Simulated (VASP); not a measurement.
# Bi2Te2Se: excitons from the Bethe-Salpeter equation, part 3 of 3

What does the electron-hole attraction do to the spectrum of Bi2Te2Se? The cell has space group R-3m, a computed entry that need not be the common form of this compound. The start is a computed cell from the Materials Project.

VASP 6.6.1, plane waves and PAW; the level of theory is named at each step.

So far, lowest excitation (eV): step 5 (BSE, Tamm-Dancoff) 1.20.

## 6. Without the electron-hole attraction

This step: BSE on G0W0 on LDA, without the electron-hole attraction; plane waves and PAW (Bi_d_GW, Te_GW, Se_GW) (VASP 6.6.1).

LADDER = .FALSE. removes the attraction and keeps the local fields, which shows what the attraction does.

Contents of INCAR:

```
SYSTEM = Bi2Te2Se
PREC = Accurate
ENCUT = 300
ISMEAR = 0
SIGMA = 0.01
LREAL = .FALSE.
GGA = CA
NBANDS = 392
ALGO = BSE
NBANDSO = 4
NBANDSV = 4
OMEGAMAX = 25
NEDOS = 1000
CSHIFT = 0.1
PRECFOCK = Fast
LWAVE = .FALSE.
LCHARG = .FALSE.
ENCUTGW = 100
ANTIRES = 0
LADDER = .FALSE.
```

Contents of POSCAR:

```
Bi2Te2Se
1.0
    2.1609687617      1.2476358963     10.5855712543
   -2.1609687617      1.2476358963     10.5855712543
    0.0000000000     -2.4952717926     10.5855712543
Bi Te Se
2 2 1
Direct
    0.6082787600      0.6082787600      0.6082787600
    0.3917212400      0.3917212400      0.3917212400
    0.2195951300      0.2195951300      0.2195951300
    0.7804048700      0.7804048700      0.7804048700
    0.0000000000      0.0000000000      0.0000000000
```

Contents of KPOINTS:

```
Automatic mesh
0
Gamma
4 4 4
0 0 0
```

Potentials, in the order of the species: Bi_d_GW, Te_GW and Se_GW (LDA family, release 64).

Started as:

```
> mpirun -np 8 vasp_std
```

The program printed:

```text
[banner, memory and clock lines left out]
 LDA part: xc-table for (Slater(with rela. corr.)+CA(PZ))
 , standard interpolation
 found WAVECAR, reading the header
 POSCAR, INCAR and KPOINTS ok, starting setup
 FFT: planning ... GRIDC
 FFT: planning ... GRID_SOFT
 FFT: planning ... GRID
 reading WAVECAR
 the WAVECAR file was read successfully
 initial charge from wavefunction
 available memory per node:     63.70 GB, setting MAXMEM to     65230

 Doing            0  frequencies on each core in blocks of            0
 parallelization over k-points
 Using distributed matrix
 Using distributed eigensolver
 allocating two-electron 4 orbital integral table    4    4    4    4
 BSE setting up matrix
 available memory per node:     63.57 GB, setting MAXMEM to     65095
 Calculate matrix elements of the BSE Hamiltonian:
 Workload is divided into blocks of two-electron 4 orbital integrals computed in
  parallel.
 Each block/integral has dimensions  of (   4,   4,   4,   4) orbitals
 Total number of blocks/integrals:                 2080
 Number of spins:                                     1
 Number of kpoints:                                  64
 Spin channel:                                        1
  Number of blocks of unoccupied bands:               1
  Number of blocks of occupied bands:                 1
 Number of rows/columns of blocks:                   64

                                                        Time (sec)
               Integrals                 Ranks       Real         CPU
  [         1 -        512/      2080]     8         3.76        0.00
  [       513 -       1024/      2080]     8         7.36        0.00
  [      1025 -       1536/      2080]     8        11.40        0.00
  [      1537 -       2048/      2080]     8        15.32        0.00
  [      2049 -       2080/      2080]     8        15.80        0.00

[... 7 parts as in an earlier step ...]
```

The job ended after 24 s (8 MPI ranks of Intel Xeon Platinum 8488C (Sapphire Rapids), shared host; peak memory 2.9 GiB).

Parts of OUTCAR (step 6):

```text
   NELECT =      52.0000    total number of electrons

 E-fermi :   3.6575

[... 8 parts as in an earlier step ...]

[... 2 further parts left out ...]
```

Numbers from this step:

```
lowest excitation : 1.317 eV
```

The imaginary dielectric function has structure finer than the step of the table below, so its rows give means over 0.5 eV, whole bins alone (the curve runs from 0 to 25 eV). Peaks (eV: height): xx 2.18: 30.2, 2.80: 35.8, 3.68: 43.5; zz 1.30: 18.2, 3.80: 15.0, 9.08: 105.

From 4 filled and 4 empty bands alone, without any pair above OMEGAMAX = 25 eV, so strength is missing wherever others contribute; lines are broadened by CSHIFT, which also makes the tail under the first line. Table of imaginary dielectric function by photon energy; means over each step:

```
photon energy (eV)       xx       zz
               0.5    0.209    0.312
               1.0    0.537     3.20
               1.5     1.46     7.48
               2.0     13.5     5.71
               2.5     24.9     6.15
               3.0     31.2     7.15
               3.5     37.3     8.34
               4.0     25.2     12.9
               4.5     15.3     7.41
               5.0     8.08     7.69
               5.5     5.78     5.81
               6.0     2.66     3.07
               6.5     1.45     3.60
               7.0     1.12     1.52
               7.5    0.405     1.68
               8.0    0.271     1.51
               8.5    0.122     4.87
               9.0   0.0895     55.2
               9.5   0.0702     7.79
              10.0   0.0567     1.42
              10.5   0.0468    0.602
              11.0   0.0393    0.336
              11.5   0.0333    0.215
              12.0   0.0286    0.151
              12.5   0.0247    0.111
              13.0   0.0216   0.0858
              13.5   0.0190   0.0682
              14.0   0.0168   0.0555
              14.5   0.0149   0.0460
              15.0   0.0133   0.0387
              15.5   0.0119   0.0330
              16.0   0.0108   0.0285
              16.5  0.00971   0.0248
              17.0  0.00884   0.0217
              17.5  0.00806   0.0192
              18.0  0.00733   0.0171
              18.5  0.00673   0.0153
              19.0  0.00618   0.0137
              19.5  0.00568   0.0124
              20.0  0.00526   0.0113
              20.5  0.00486   0.0102
              21.0  0.00451  0.00936
              21.5  0.00417  0.00858
```

The lowest excitation lies at 1.317 eV, +116 meV against the Tamm-Dancoff singlet. Peak heights aren't converged with the mesh, least of all at the onset.

## 7. Independent quasiparticles

This step: BSE on G0W0 on LDA, independent quasiparticles; plane waves and PAW (Bi_d_GW, Te_GW, Se_GW) (VASP 6.6.1).

With LADDER and LHARTREE off the pairs don't interact at all, so the lowest line must equal the direct gap.

Edit INCAR of step 6 so:

```diff
@@ -20 +20,2 @@
 LADDER = .FALSE.
+LHARTREE = .FALSE.
```

POSCAR is that of step 6.

KPOINTS is that of step 6.

Started as:

```
> mpirun -np 8 vasp_std
```

The program printed:

```text
[banner, memory and clock lines left out]
 LDA part: xc-table for (Slater(with rela. corr.)+CA(PZ))
 , standard interpolation
 found WAVECAR, reading the header
 POSCAR, INCAR and KPOINTS ok, starting setup
 FFT: planning ... GRIDC
 FFT: planning ... GRID_SOFT
 FFT: planning ... GRID
 reading WAVECAR
 the WAVECAR file was read successfully
 initial charge from wavefunction
 available memory per node:     63.84 GB, setting MAXMEM to     65375

 Doing            0  frequencies on each core in blocks of            0
 parallelization over k-points
 Using distributed matrix
 Using distributed eigensolver
 allocating two-electron 4 orbital integral table    4    4    4    4
 BSE setting up matrix
 available memory per node:     63.70 GB, setting MAXMEM to     65231
 Calculate matrix elements of the BSE Hamiltonian:
 Workload is divided into blocks of two-electron 4 orbital integrals computed in
  parallel.
 Each block/integral has dimensions  of (   4,   4,   4,   4) orbitals
 Total number of blocks/integrals:                 2080
 Number of spins:                                     1
 Number of kpoints:                                  64
 Spin channel:                                        1
  Number of blocks of unoccupied bands:               1
  Number of blocks of occupied bands:                 1
 Number of rows/columns of blocks:                   64

                                                        Time (sec)
               Integrals                 Ranks       Real         CPU
  [         1 -        512/      2080]     8         0.37        0.00
  [       513 -       1024/      2080]     8         0.78        0.00
  [      1025 -       1536/      2080]     8         1.20        0.00
  [      1537 -       2048/      2080]     8         1.59        0.00
  [      2049 -       2080/      2080]     8         1.63        0.00

[... 7 parts as in an earlier step ...]
```

The job ended after 9.2 s (8 MPI ranks; peak memory 2.9 GiB; 64 s of CPU time).

Parts of OUTCAR (step 7):

```text
   NELECT =      52.0000    total number of electrons

 E-fermi :   3.6575

[... 8 parts as in an earlier step ...]

[... 2 further parts left out ...]
```

This step gave:

```
lowest excitation : 1.306 eV
```

The imaginary dielectric function has structure finer than the step of the table below, so its rows give means over 1 eV, whole bins alone (the curve runs from 0 to 25 eV). Peaks (eV: height): xx 2.2: 33.0, 2.8: 38.4, 3.3: 46.1; yy 2.2: 33.0, 2.8: 38.1, 3.3: 46.1; zz 1.3: 22.4, 2.1: 17.3, 2.7: 20.6, 3.9: 63.4.

From 4 filled and 4 empty bands alone, without any pair above OMEGAMAX = 25 eV, so strength is missing wherever others contribute; lines are broadened by CSHIFT, which also makes the tail under the first line. Imaginary dielectric function against photon energy; means over each step:

```
photon energy (eV)       xx       yy       zz
                 1    0.655    0.652     5.91
                 2     14.7     14.7     6.88
                 3     35.5     35.4     17.1
                 4     24.5     24.4     34.7
                 5     6.56     6.35     10.0
                 6     1.69     1.69     1.46
                 7    0.840    0.838    0.536
                 8    0.183    0.182    0.158
                 9   0.0806   0.0800   0.0797
                10   0.0521   0.0517   0.0515
                11   0.0364   0.0361   0.0359
                12   0.0267   0.0265   0.0262
                13   0.0203   0.0201   0.0198
                14   0.0158   0.0156   0.0154
                15   0.0125   0.0124   0.0122
                16   0.0102   0.0101  0.00987
                17  0.00835  0.00828  0.00809
                18  0.00695  0.00691  0.00673
                19  0.00586  0.00581  0.00567
                20  0.00496  0.00496  0.00482
                21  0.00428  0.00425  0.00412
```

The lowest excitation lies at 1.306 eV, +105 meV against the Tamm-Dancoff singlet. Peak heights aren't converged with the mesh, least of all at the onset.

## 8. Summary

This step: BSE on G0W0 on LDA; plane waves and PAW (VASP 6.6.1).

No new run; the numbers come from the runs before.

Cost is wall time times ranks on a shared host, for this step alone, without the steps before it. Excitations by level:

```
                               level  first excitation (eV)  cost (core minutes)
                   BSE, Tamm-Dancoff                  1.201                 4.67
without the electron-hole attraction                  1.317                  3.2
          independent quasiparticles                  1.306                 1.23
```

## 9. Summary of results

```yaml
bse_tamm_dancoff: lowest vertical excitation 1.201 eV; direct gap 1.306 eV
without_the_electron_hole_attraction: lowest vertical excitation 1.317 eV; direct gap 1.306 eV
independent_quasiparticles: lowest vertical excitation 1.306 eV; direct gap 1.306 eV
```

The Bethe-Salpeter equation puts the lowest vertical singlet excitation at 1.201 eV, 0.10 eV below the direct gap of 1.306 eV; the states within 10 meV of it carry 17 % of the strength of the strongest such group among the lowest 40 states. The attraction moves the centre of weight of eps2 xx over the computed range by -0.69 eV against the run without the attraction, a shift that holds the same mesh error. The binding energy was not obtained: in a well-screened crystal the exciton spreads over many cells, and on this mesh its distance from the gap is set by the mesh and is far too large. On such a mesh the heights of single peaks aren't converged either. Bands, response cutoff and mesh of the GW step weren't tested in this session. The orbitals give an independent-particle dielectric component as large as 37 on this mesh, so the screening is unlikely to be converged. Only the bands set by NBANDSO and NBANDSV form pairs, and any pair above OMEGAMAX = 25 eV is dropped, so the spectrum is that of this window; the window can cut degenerate bands, and the ratio of directions in the curves is that of the window, not of the crystal. VASP warned in the GW step that its automatic frequency mesh may not suit quasiparticle energies. Spin-orbit coupling is left out; with Bi, Te and Se in the cell it can split or shift band edges, by an amount that depends on which atoms form them and isn't tested here, and in small-gap compounds of such heavy atoms it can invert the bands. The given cell is kept, although it stands at -3.1 GPa at LDA and ENCUT = 300 eV, which holds the mismatch of the given cell with this functional, any error of the entry itself and any basis-set error. The atoms weren't relaxed and carry forces of up to 0.16 eV/Å at LDA in the first static run, so the numbers belong to the given coordinates, and a relaxation would change them. Not tabulated here, as repeats of values shown or as unfit to read for their mesh, reference level or band range: eps2 curves (empty bands); eps1 curves and static values (BSE, empty bands, independent quasiparticles, without the electron-hole attraction); exciton binding energies (BSE); line lists of runs without attraction (independent quasiparticles, without the electron-hole attraction).

Computed beside measured:

```
                  quantity  measured              LDA      G0W0 on LDA
band gap (direct gap) (eV)       0.3  0.36 (+0.06 eV)  1.31 (+1.01 eV)
```

Measured values from arxiv:1506.05524 (2015).

Verdict: For the band gap, of the levels listed nearest comes LDA (+0.06 eV) and farthest G0W0 on LDA (+1.01 eV). An optical gap can lie under the band gap by the exciton's binding. Spin-orbit coupling, where left out, can change the gap with such heavy elements. Zero-point and thermal motion shift the measured gap. No cell relaxation is part of this session.

## Correction: the frequency grid was too coarse

The run discussed here is shown in an earlier part, not in this one.

The log of the G0W0 run holds a warning that should have been acted on:

```text
 -----------------------------------------------------------------------------
|                                                                             |
|           W    W    AA    RRRRR   N    N  II  N    N   GGGG   !!!           |
|           W    W   A  A   R    R  NN   N  II  NN   N  G    G  !!!           |
|           W    W  A    A  R    R  N N  N  II  N N  N  G       !!!           |
|           W WW W  AAAAAA  RRRRR   N  N N  II  N  N N  G  GGG   !            |
|           WW  WW  A    A  R   R   N   NN  II  N   NN  G    G                |
|           W    W  A    A  R    R  N    N  II  N    N   GGGG   !!!           |
|                                                                             |
|     Automatic setting of frequency mesh for GW failed. Frequency mesh       |
|     properly not suitable for determining QP energies. Consider             |
|     increasing number of kpoints.                                           |
|                                                                             |
 -----------------------------------------------------------------------------
```

With NOMEGA = 48 and the range left to VASP, the grid reaches 266 eV, and near 10 eV its points lie 2.08 eV apart. Its first step, 2.15 eV, is too large beside a starting gap of 0.36 eV. The warning suggests more k points, but the grid itself can be refined on the same mesh. Unless CSHIFT is set, fewer frequencies also mean a wider broadening of the response, and a wide broadening shifts the quasiparticle levels.

The cure is more frequencies, with the end of the grid's dense part (OMEGAMAX) set by hand. CSHIFT is fixed as well, or the broadening would change with every grid. After a fresh ground state and empty bands, the GW step runs with these changes:

```diff
-NOMEGA = 48
+NOMEGA = 384
+MAXMEM = 1400
+OMEGAMAX = 30
+CSHIFT = 0.2
```

MAXMEM only caps each rank's memory. Started by `mpirun -np 28 vasp_std`, it gives these band edges in OUTCAR:

```text
 k-point   1 :       0.0000    0.0000    0.0000
  band No.  KS-energies  QP-energies   sigma(KS)   V_xc(KS)     V^pw_x(r,r')   Z            occupation Imag(sigma)
    ...
     26       3.2529       3.2177     -11.2838     -11.2364     -11.5365       0.7429       2.0000       0.0222
     27       3.6095       3.9431      -9.9973     -10.4354      -7.2935       0.7617       0.0000      -0.0304
```

All runs of the test:

| run | NOMEGA | OMEGAMAX (eV) | CSHIFT (eV) | spacing near 10 eV (eV) | grid warning | gap (eV) | wall time |
| --- | --- | --- | --- | --- | --- | --- | --- |
| first run | 48 | default | default | 2.08 | yes | 1.306 | 60 min |
| the same again | 48 | default | default | 2.08 | yes | 1.306 | 13 min |
| test | 192 | 30 | 0.4 | 0.13 | no | 0.739 | 12 min |
| test | 192 | 30 | 0.2 | 0.13 | no | 0.726 | 13 min |
| rerun | 384 | 30 | 0.2 | 0.13 | no | 0.725 | 15 min |

Doubling the grid from 192 to 384 points moves the gap by 1 meV, and the warning is gone. By the logs the larger grid is no finer near 10 eV, so it doesn't test the spacing there. Halving the broadening from 0.4 to 0.2 eV moves it by 13 meV. Apart from that spacing, the frequency integration is now good to about 0.02 eV. The first run was on 8 MPI ranks of Intel Xeon Platinum 8488C (Sapphire Rapids), shared host. The new runs used another build of VASP 6.6.1, on 28 MPI ranks of AMD EPYC (Zen 5) in a virtual machine, shared host.

The Bethe-Salpeter steps read the quasiparticle levels and the screening, so they were run again on the new ones:

| step | lowest excitation, first (eV) | rerun (eV) | below the direct gap, first (eV) | below it, rerun (eV) | wall time |
| --- | --- | --- | --- | --- | --- |
| BSE, Tamm-Dancoff | 1.201 | 0.707 | 0.105 | 0.019 | 35 s → 12 s |
| without the electron-hole attraction | 1.317 | 0.736 | -0.011 | -0.010 | 24 s → 7.9 s |
| independent quasiparticles | 1.306 | 0.726 | 0.000 | 0.000 | 9.2 s → 4.3 s |

The quasiparticle gap on this mesh is 0.73 eV, not 1.31 eV: the first grid put it 0.58 eV (80 %) too high. The GW correction to the starting gap is +0.37 eV in place of +0.95 eV. Any other number above that rests on the quasiparticle levels is still that of the coarse grid. The reruns keep the bands, response cutoff and k mesh of the first, so they say nothing about convergence in those.

[Lines on the potential files, build, host, timing and source positions are cut from VASP's logs without a mark.]

[Logs are printed without paths, hosts, clocks, repeated set-up lines and the standing remarks that a program may print on its own settings, such as how far it seeks lower states.]

[Hosts, paths, dates, database ids (printed as entryN), source tags and the programs' standing remarks are cut or masked in the printed files.]

[Pressures printed for these runs are not shown converged in the cutoff: they can be off by several GPa and have the wrong sign.]

[In band tables of VASP the shares of atoms and orbitals are scaled to a sum of 1 inside the atoms' spheres.]
